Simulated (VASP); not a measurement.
Input of a VASP 6.6.1 run:

INCAR

```
ALGO = Normal ; EDIFF = 1E-6
ENCUT = 600 ; GGA = PE
GGA_COMPAT = F ; ISIF = 2
ISMEAR = 0 ; LASPH = T
LCHARG = F ; LREAL = F
LWAVE = F ; NBANDS = 41
NELM = 120 ; PREC = Accurate
SIGMA = 0.2
```

File KPOINTS:

```
k-points
0
Gamma
  4 4 4
```

The input POSCAR:

```
MgZn4O
1.0
    5.3084918334     -0.0000000031      0.0000000000
   -2.6542459140      4.5972887850      0.0000000000
    0.0000000000      0.0000000000      3.8514410607
Mg Zn O
1 4 1
Direct
    0.0000000000      0.0000000000      0.0000000000
    0.6666666667      0.3333333333      0.0000000000
    0.4955357205      0.9910714410      0.5000000000
    0.0089285590      0.5044642795      0.5000000000
    0.4955357205      0.5044642795      0.5000000000
    0.3333333333      0.6666666667      0.0000000000
```

Potentials or basis: VASP PAW PBE potentials, release 64 (Mg_sv, Zn, O).

Run with:

```console
$ cat potpaw_PBE.64/Mg_sv/POTCAR potpaw_PBE.64/Zn/POTCAR potpaw_PBE.64/O/POTCAR > POTCAR
$ mpirun -np 1 vasp_std > vasp.out
```

(1) Predict the largest force.

(2) What does it give for the pressure?

(3) Estimate the band gap on the k mesh.

Answers

(1) 0.041 eV/Å.

(2) 0.3 GPa.

(3) zero (band 32 reaches 3.43 eV, above the bottom of band 33 at 2.16 eV).

Caveat: the k points lie up to 0.41 Å⁻¹ apart; the cutoff is under 1.25 times the usual one of these potentials, so pressure, stress and relaxed cells hold a basis-set (Pulay) error.

A second look at the settings:

There is a fault in the input of the VASP run above. ENCUT = 600 eV leaves little margin over the default cutoff (ENMAX) of the Mg_sv potential. An incomplete basis shows most in the stress, where it acts as a false pressure (Pulay stress), and so also in a relaxed cell. The usual choice for stresses is about 1.3 times the largest ENMAX.

The run was repeated with this line in the INCAR, all else as before:

```
ENCUT = 650
```

|  | first run | second run |
| --- | --- | --- |
| pressure (GPa) | 0.32 | 0.27 |
| largest force on an atom (eV/Å) | 0.041 | 0.040 |

Here the changes are small in absolute terms, which could only be known by checking.

Both runs used VASP 6.6.1, the later one in a build with local bug fixes that don't change this comparison. The second took 56 s on one core of an Intel Xeon 6975P-C, on a shared host.
